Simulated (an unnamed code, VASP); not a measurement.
# Cross-check of C (Diamond) between VASP and the unnamed code, part 2 of 2

Aim: how closely do two programs agree when they are given the same cell, functional and k mesh? The cell is taken from a series of runs on this material, whose earlier steps may have relaxed, scaled, displaced or heated it; both programs get it as it stands.

VASP 6.6.1 and the unnamed code.

So far: Starting point; VASP: G0W0 gap, PBE0 form with 5 % exact exchange with an exact-exchange share of 0.05.

## Step 3: unnamed code: G0W0 gap, PBE0 form with 5 % exact exchange with an exact-exchange share of 0.05

Level of this step: the unnamed code beside VASP: G0W0 on Kohn-Sham DFT, plane waves, PBE0 form with 5 % exact exchange (unnamed code).

The unnamed code runs on its PAW soft_1 files.

The same cell, functional and mesh now go to the unnamed code, which takes its cutoff from its data sets.

input.yaml reads:

```yaml
crystal:
  lattice:
    - [0.0, 1.78337, 1.78337]
    - [1.78337, 0.0, 1.78337]
    - [1.78337, 1.78337, 0.0]
  atoms:
    - { symbol: C, position: [0.0, 0.0, 0.0] }
    - { symbol: C, position: [0.25, 0.25, 0.25] }
kpoints:
  mp_grid: { grid: [10, 10, 10] }
hamiltonian:
  xc: { exchange: pbe, correlation: pbe, exx: { coeff: 0.05 } }
  pseudopotentials: { kind: paw, paw: { folder: soft_1 } }
scf:
  occupations: { method: fixed }
gw:
  n_empty_bands: 47
  ecut_chi: 150.0
  qp_bands: [v2, c2]
  qp_kpoints: band_edges
  screening: { model: contour_deformation }
```

On the command line:

```console
dft run input.yaml --threads 3 --pin off --max-ram 92160MiB --backend cuda --events-out ev --progress --plain --runs-dir out --devices 1 --max-vram 13GiB
```

Numbers of over 12 decimals in the logs are rounded to 6 here.

What it wrote:

```text
GPUs: using 1 of 1 available (devices: 1).
Engine: dft, x86_64-unknown-linux-gnu
Pseudopotentials: kind: paw
Pseudopotential: C, paw, valence charge 4, recommended cutoff 420 eV (normal), soft_1/C.paw
Functional definition: unnamed
  parameter a_1 = 0.05
  exchange = (1 - a_1)*pbe_x + a_1*exact_x
  correlation = pbe_c
davidson cushion auto → on  (no smearing: the cushion is to keep the highest requested band from converging to the state above it; pin scf.eigensolver.cushion to override)
device memory: the entry about to start is reckoned to put 0.5 GiB on a device that reports 53.3 GiB free (of which the cap on the GPU budget leaves the run 13.0 GiB)
GPU FFT provider: cuFFT
GPU libraries: cuBLAS 13.8.2, cuFFT 12.4.0, cuSOLVER 12.3.4
Crystal: 2 atoms, lattice volume = 11.344 Å³
Basis set: ecut = 420 eV, 229 PW (Γ)
Bands: 8, of which v1, the nominal top of the filled ones, is band 4 counted from 1 (3 counted from 0)
Symmetry: 48 space group operations
Space group: Fd-3m (ITA 227), of the structure as read, at distance tolerance 2.2e-5 Å
k-points: 47 of 1000
Non-local potential: C, projectors of the file, l = 0: 2, l = 1: 2, l = 2: 1
PAW form: soft (Blöchl's): semilocal exchange-correlation on the pseudo side does not see the compensation charge
PAW frozen core: C, regenerated for the run's functional, and the local potential with it (the file was generated under x = pbe(κ = 0.804, μ = 0.219515), c = pbe(β = 0.066725))
PAW one-centre angular grid: C, 110 points (default); XC on 64 Gauss nodes
Initial density: superposition of atomic densities (chi_scale 0.1, normalization cell)
Initial wavefunctions: pseudopotential atomic-orbital guess
GPU buffer pool allocated for 5832 grid points (all kernels)
GPU transforms: local potential and band sums: pruned to the plane-wave sphere, on 18×18×18
Functional: x = pbe(κ = 0.804, μ = 0.219515), c = pbe(β = 0.066725), warm-up for x = 0.95 pbe(κ = 0.804, μ = 0.219515) + 0.05 exact, c = pbe(β = 0.066725)
SCF iter   1: F=—  HF=-502.166728 eV  |F-HF|=—  |Δ(HF+E_count)|=         —  Δρ=1.39e-1  dr2=1.55e0  ethr=1.00e-1  ⟨swp⟩=3.7  Hψ=1356  notcnv=0
preconditioner: auto → none  [insulator: Δε(μ)=4.847 eV  Ē_g=19.617 eV  n_scr=0 (ndim 8)  ℏωp=31.2 eV  f_vac=0.000]
SCF iter   2: F=—  HF=-501.665486 eV  |F-HF|=—  |Δ(HF+E_count)|=   5.01e-1  Δρ=5.58e-2  dr2=2.19e-1  ethr=1.93e-2  ⟨swp⟩=2.0  Hψ=940  notcnv=0
iter 3 solved again at ethr=1.57e-5 eV; its pass at ethr=2.73e-3 eV (dr2=1.26e-3 eV) is discarded
SCF iter   3: F=-501.614384 eV  HF=-501.613834 eV  |F-HF|=5.50e-4  |Δ(HF+E_count)|=   5.17e-2  Δρ=5.61e-3  dr2=1.15e-3  ethr=1.57e-5  ⟨swp⟩=3.0  Hψ=2120  notcnv=0
SCF 1 stopped early in 3 iterations: F = -501.614384 eV  dr2 = 1.15e-3
  greatest PAW one-centre occupation: 0.647 electrons in one spin orbital (limit 2), on the C atom at site 1 (counted from 0), in its partial waves of l = 0
device memory: the entry about to start is reckoned to put 1.3 GiB on a device that reports 55.9 GiB free (of which the cap on the GPU budget leaves the run 13.0 GiB)
GPU FFT provider: cuFFT
GPU libraries: cuBLAS 13.8.2, cuFFT 12.4.0, cuSOLVER 12.3.4
Initial density: handed on by an earlier stage of this run
Initial wavefunctions: those handed on with the density
GPU buffer pool allocated for 5832 grid points (all kernels)
GPU transforms: local potential and band sums: pruned to the plane-wave sphere, on 18×18×18
Functional: x = 0.95 pbe(κ = 0.804, μ = 0.219515) + 0.05 exact, c = pbe(β = 0.066725)
Exchange kernel: α = 0.0500, full range, Wigner–Seitz truncation, v(0) = 17501.7596 eV·Å³, q-mesh 10×10×10, nearest image of the exchange supercell L = 25.22 Å, pair-density grid 12×12×12, without the augmentation charges, whose exchange is taken in its separable form by FFT convolution over the k-point mesh (sized by the pseudopotential files, 15×15×15 at the most), smooth part of the exact exchange by density-matrix convolution in up to 1.52 GiB of GPU memory as planned if the GPU has room (build and FFT work areas not counted)
Frozen-core exchange: fock
SCF iter   1: F=—  HF=-501.661123 eV  |F-HF|=—  |Δ(HF+E_count)|=         —  Δρ=7.47e-3  dr2=2.16e-3  ethr=1.43e-4  ⟨swp⟩=3.3  Hψ=1233  notcnv=0
preconditioner: auto → none  [insulator: Δε(μ)=4.533 eV  Ē_g=20.302 eV  n_scr=0 (ndim 8)  ℏωp=31.2 eV  f_vac=0.000]
SCF iter   2: F=—  HF=-501.661335 eV  |F-HF|=—  |Δ(HF+E_count)|=   2.12e-4  Δρ=3.45e-3  dr2=6.18e-4  ethr=2.46e-5  ⟨swp⟩=2.0  Hψ=940  notcnv=0
SCF iter   3: F=—  HF=-501.661429 eV  |F-HF|=—  |Δ(HF+E_count)|=   9.45e-5  Δρ=1.04e-4  dr2=8.79e-7  ethr=5.27e-6  ⟨swp⟩=2.9  Hψ=983  notcnv=0
SCF iter   4: F=-501.661472 eV  HF=-501.661472 eV  |F-HF|=2.91e-8  |Δ(HF+E_count)|=   4.34e-5  Δρ=3.43e-5  dr2=4.54e-8  ethr=3.95e-9  ⟨swp⟩=3.7  Hψ=1396  notcnv=0
SCF 2 converged in 4 iterations: F = -501.661472 eV  dr2 = 4.54e-8
hybrid outer 1: dexx = +2.252e-5 eV, tail = 1.12e-7 eV
GPU FFT provider: cuFFT
[...]
[... further progress lines ...]
device memory: the entry about to start is reckoned to put 0.2 GiB on a device that reports 53.6 GiB free (of which the cap on the GPU budget leaves the run 13.0 GiB)
NSCF: frozen V_eff on 1 k-points
device memory: the entry about to start is reckoned to put 0.2 GiB on a device that reports 53.6 GiB free (of which the cap on the GPU budget leaves the run 13.0 GiB)
NSCF: frozen V_eff on 1 k-points
hybrid SCF converged: 2 outer / 6 inner (+3 warm-up), last move |dexx| = 6.83e-11 eV, tail = 6.05e-9 eV
Stability not checked: this state was not tested for a lower state beside it, because the functional holds exact exchange (a hybrid, or Hartree-Fock), whose exchange loop this test does not read (fock_operator; see scf.lower_state_search)
Free energy (F): -501.661473 eV
Frozen-core exchange: fock
Harris-Foulkes:  -501.661473 eV  (|F-HF|=3.53e-9)
Internal energy: -501.661473 eV  (E = F + TS)
E sigma→0 (E₀):  -501.661473 eV
Fermi energy:    13.155102 eV
--- Per-component energies (eV) ---
  E_band       = 31.902490
  E_kinetic    = 179.721134
  E_local      = -110.090941  (includes V_loc(G=0)·N_el)
  E_nonlocal   = 45.610663
  E_hartree    = 26.406602
  E_xc         = -91.171965
  E_vxc        = -112.581474  (∫ρ·V_xc dr)
  E_exx        = -4.317384  (= α·E_x^exact, valence–valence)
  E_paw        = -199.851376  (= ΣΔE_a)
  E_vpaw       = -14.935326  (= ΣTr[D̂ρ^β])
  E_aug_tail   = 0.000043  (compensation charges beyond the density's cutoff)
  E_ewald      = -347.961363
  E_core_change = -0.006885  (= ΣΔE_core)
  E_smearing   = -0.000000  (= −TS)
  E_closure    = 0.000000  (closes the sum)
  Σ components = -501.661473   (vs F -501.661473, Δ=-5.68e-14)
--- Band table (eV; the first three rows and the last of 47) ---
  k-point 0: bands = ["-8.7602", "13.1551", "13.1551", "13.1551", "19.1605", "19.1605"]
  k-point 1: bands = ["-8.4787", "11.4489", "12.7012", "12.7012", "19.7565", "19.7565"]
  k-point 2: bands = ["-7.6395", "8.1715", "11.8041", "11.8041", "20.9088", "20.9088"]
  k-point 46: bands = ["0.8065", "0.8065", "4.8710", "4.8710", "22.9769", "22.9769"]
  guard bands above this table: 2 of the run's 8 bands. The solve was not asked for them (output.publish_guard_bands: true or output.eigenvalues: true publishes all)
--- G₀W₀: contour deformation, 6 samples at zero and on the imaginary axis and 2 off it, 1000 q-points, 47 empty bands' worth ---
  eigenvalues of the whole cell's RPA ε∞ on this k-mesh (on a slab, of 1 + 4πα/V) = 5.3366, 5.3366, 5.3366; static W/v taken at q = 0 is 0.187387
  bands read: the sum over 51 bands ends inside a degenerate multiplet in 3 slots, whose members it reads at an even weight; the widest, k=30: bands 51 to 52 (counted from 1) at 1/2 each
  gw.qp_kpoints: band_edges: 17 of 47 stored k-points solved, in 1 pass; an edge of the gap read off the rows below is read off those points alone
    valence top: of the k-points left out ik 7 came nearest to being solved in a further pass, in band 4 (counted from 1, as in the quasiparticle table): it holds the edge there only if its correction is more favourable than any solved in that band by at least 1.369 eV; those differ by 0.424 eV
    conduction bottom: of the k-points left out ik 23 came nearest to being solved in a further pass, in band 5 (counted from 1, as in the quasiparticle table): it holds the edge there only if its correction is more favourable than any solved in that band by at least 0.594 eV; those differ by 0.543 eV
    ik  band        ε_KS         Σx   Σc(E_QP)       V_xc       Z   E_QP_lin       E_QP  E_QP is
     0     3     13.1551   -20.0801     1.6892   -17.9374  0.8343    12.7010    12.7017  root
     0     4     13.1551   -20.0801     1.6892   -17.9374  0.8343    12.7010    12.7017  root
     0     5     19.1605   -10.2563    -4.9301   -16.1330  0.8343    20.1108    20.1073  root
     0     6     19.1605   -10.2563    -4.9301   -16.1330  0.8343    20.1108    20.1073  root
     1     3     12.7012   -20.0642     1.7922   -17.8029  0.8331    12.2313    12.2320  root
     1     4     12.7012   -20.0642     1.7922   -17.8029  0.8331    12.2313    12.2320  root
     1     5     19.7565   -10.2178    -5.0910   -16.2774  0.8322    20.7291    20.7251  root
     1     6     19.7565   -10.2178    -5.0910   -16.2774  0.8322    20.7291    20.7251  root
     2     3     11.8041   -20.2300     2.0725   -17.6383  0.8304    11.2838    11.2848  root
     2     4     11.8041   -20.2300     2.0725   -17.6383  0.8304    11.2838    11.2848  root
     2     5     20.9088    -9.9057    -5.4607   -16.3842  0.8279    21.9316    21.9266  root
     2     6     20.9088    -9.9057    -5.4607   -16.3842  0.8279    21.9316    21.9266  root
     3     3     10.9923   -20.4957     2.3631   -17.5578  0.8275    10.4162    10.4176  root
     3     4     10.9923   -20.4957     2.3631   -17.5578  0.8275    10.4162    10.4176  root
     3     5     21.7473    -9.4269    -5.7140   -16.1716  0.8263    22.7836    22.7780  root
     3     6     21.7473    -9.4269    -5.7140   -16.1716  0.8263    22.7836    22.7780  root
     4     3     10.4661   -20.7003     2.5577   -17.5302  0.8256     9.8522     9.8538  root
     4     4     10.4661   -20.7003     2.5577   -17.5302  0.8256     9.8522     9.8538  root
     4     5     22.0419    -9.0439    -5.7647   -15.8148  0.8277    23.0535    23.0481  root
     4     6     22.0419    -9.0439    -5.7647   -15.8148  0.8277    23.0535    23.0481  root
     5     3     10.2863   -20.7745     2.6246   -17.5247  0.8249     9.6594     9.6611  root
     5     4     10.2863   -20.7745     2.6246   -17.5247  0.8249     9.6594     9.6611  root
     5     5     22.0801    -8.9085    -5.7572   -15.6571  0.8287    23.0767    23.0715  root
     5     6     22.0801    -8.9085    -5.7572   -15.6571  0.8287    23.0767    23.0715  root
[...]
43     3      6.0026   -21.0524     3.7430   -16.4676  0.8058     5.1559     5.1609  root
    43     4      6.0026   -21.0524     3.7430   -16.4676  0.8058     5.1559     5.1609  root
    43     5     19.7276    -8.8815    -5.1575   -14.6290  0.8416    20.3191    20.3176  root
    43     6     19.7276    -8.8815    -5.1575   -14.6290  0.8416    20.3191    20.3176  root
    46     3      4.8710   -20.8025     4.0087   -15.9163  0.7982     3.9870     3.9935  root
    46     4      4.8710   -20.8025     4.0087   -15.9163  0.7982     3.9870     3.9935  root
    46     5     22.9769    -8.3542    -5.8845   -15.0128  0.8278    23.7546    23.7509  root
    46     6     22.9769    -8.3542    -5.8845   -15.0128  0.8278    23.7546    23.7509  root
```

Run time: 58 s. Hardware: 1 × NVIDIA H100 80GB HBM3 (shared by up to 6 runs) with 3 threads of AMD EPYC 7R13 (Zen 3), shared host; peak memory 1.2 GiB.

## Step 4: Differences

Known differences besides the potentials themselves: exact exchange at q = 0 is treated differently, which shows on coarse meshes; VASP keeps PBE cores, the unnamed code makes them for the functional; fixed occupations in the unnamed code, narrow Gaussian smearing in VASP; the cutoff is 420 eV in the unnamed code and 440 eV in VASP; the unnamed code integrates over frequency by contour deformation, VASP on a grid of NOMEGA points; the unnamed code's G0W0 levels solve the quasiparticle equation, VASP's are linearised. Total energies have different zeros and are not compared.

Compared:

```csv
quantity,unnamed code,VASP,difference
G0W0 gap on the mesh (eV),5.54,5.49,+0.04
Kohn-Sham gap under it (eV),4.55,4.55,+0.01
```

## Step 5: What came out

- difference in G0W0 gap on the mesh (G0W0 gap, PBE0 form with 5 % exact exchange with an exact-exchange share of 0.05): 0.044 eV

What this shows: The difference in G0W0 gap on the mesh is 0.044 eV (G0W0 gap, PBE0 form with 5 % exact exchange with an exact-exchange share of 0.05). Such differences can come from data sets, numerical settings and the points named under the comparisons, not from the functional's error against experiment.

[Lines on the potential files, build, host, timing and source positions are cut from VASP's logs without a mark.]

[Logs are printed without paths, hosts, clocks, repeated set-up lines and the standing remarks that a program may print on its own settings, such as how far it seeks lower states.]

[Hosts, paths, dates, database ids (printed as entryN), source tags and the programs' standing remarks are cut or masked in the printed files.]
